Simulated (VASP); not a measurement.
MgO:

```
CELL_PARAMETERS angstrom
3.40101 0.00000 0.00000
-1.70051 2.94536 0.00000
0.00000 0.00000 4.71345
ATOMIC_POSITIONS crystal
Mg 0.33333 0.66667 0.00216
Mg 0.66667 0.33333 0.50216
O 0.33333 0.66667 0.40244
O 0.66667 0.33333 0.90244
```

This cell differs from its parent crystal: ratio of the length along z to the lengths across it x 0.92, volume and fractional coordinates fixed.

Base run:

| Item | Value |
| --- | --- |
| Program | VASP 6.6.1 |
| Functional | LDA |
| Potentials or basis | VASP PAW LDA potentials, release 64 (Mg, O) |
| Cutoff | 520 eV |
| k mesh | 9 × 9 × 6 |
| Occupations | gaussian, width 0.05 eV |
| Spin | no spin polarisation |

Its results: band gap on the k mesh 3.24 eV, direct; pressure -5.2 GPa; largest force 1.006 eV/Å.

The run is repeated on the same cell with these changes: potentials or basis from VASP PAW LDA potentials, release 64 (Mg, O) to VASP PAW LDA potentials, release 64 (Mg_sv, O); cutoff from 520 eV to 600 eV; further incar settings from ALGO = Normal; EDIFF = 1e-07; NBANDS = 16 to ALGO = Normal; EDIFF = 1e-06; NBANDS = 24; valence electrons from 16 to 32. What comes out?

Band gap on the k mesh 3.26 eV, direct; pressure -3.8 GPa; largest force 1.024 eV/Å.

Caveats: forces of over 1 eV/Å act on the atoms, so gaps and moduli don't describe the material at rest; the cutoff is under 1.25 times the usual one of these potentials, so pressure, stress and relaxed cells hold a basis-set (Pulay) error (some runs).

A k mesh can miss the band edges.

Follow-up:

There is a fault in the input of one of the VASP runs behind these results (MgO, LDA, 9×9×6 mesh, Mg_sv). ENCUT = 600 eV leaves little margin over the default cutoff (ENMAX) of the Mg_sv potential. An incomplete basis shows most in the stress, where it acts as a false pressure (Pulay stress), and so also in a relaxed cell. The usual choice for stresses is about 1.3 times the largest ENMAX.

The run was repeated with this line in the INCAR, and nothing else changed:

```
ENCUT = 650
```

|  | first run | second run |
| --- | --- | --- |
| pressure (GPa) | -3.80 | -4.11 |
| gap on the k mesh (eV) | 3.26 | 3.26 |
| largest force on an atom (eV/Å) | 1.024 | 1.025 |

With the change the pressure falls by 0.31 GPa. As far as this setting goes, the second run's values are the better ones. The other settings and the input cell are as before, and weren't tested.

Both runs used VASP 6.6.1, the later one in a build with local bug fixes that don't change this comparison. The second took 55 s on one core of an Intel Xeon Platinum 8375C, on a shared host.

Command line of the runs:

```sh
mpirun -np 1 vasp_std > vasp.out
```
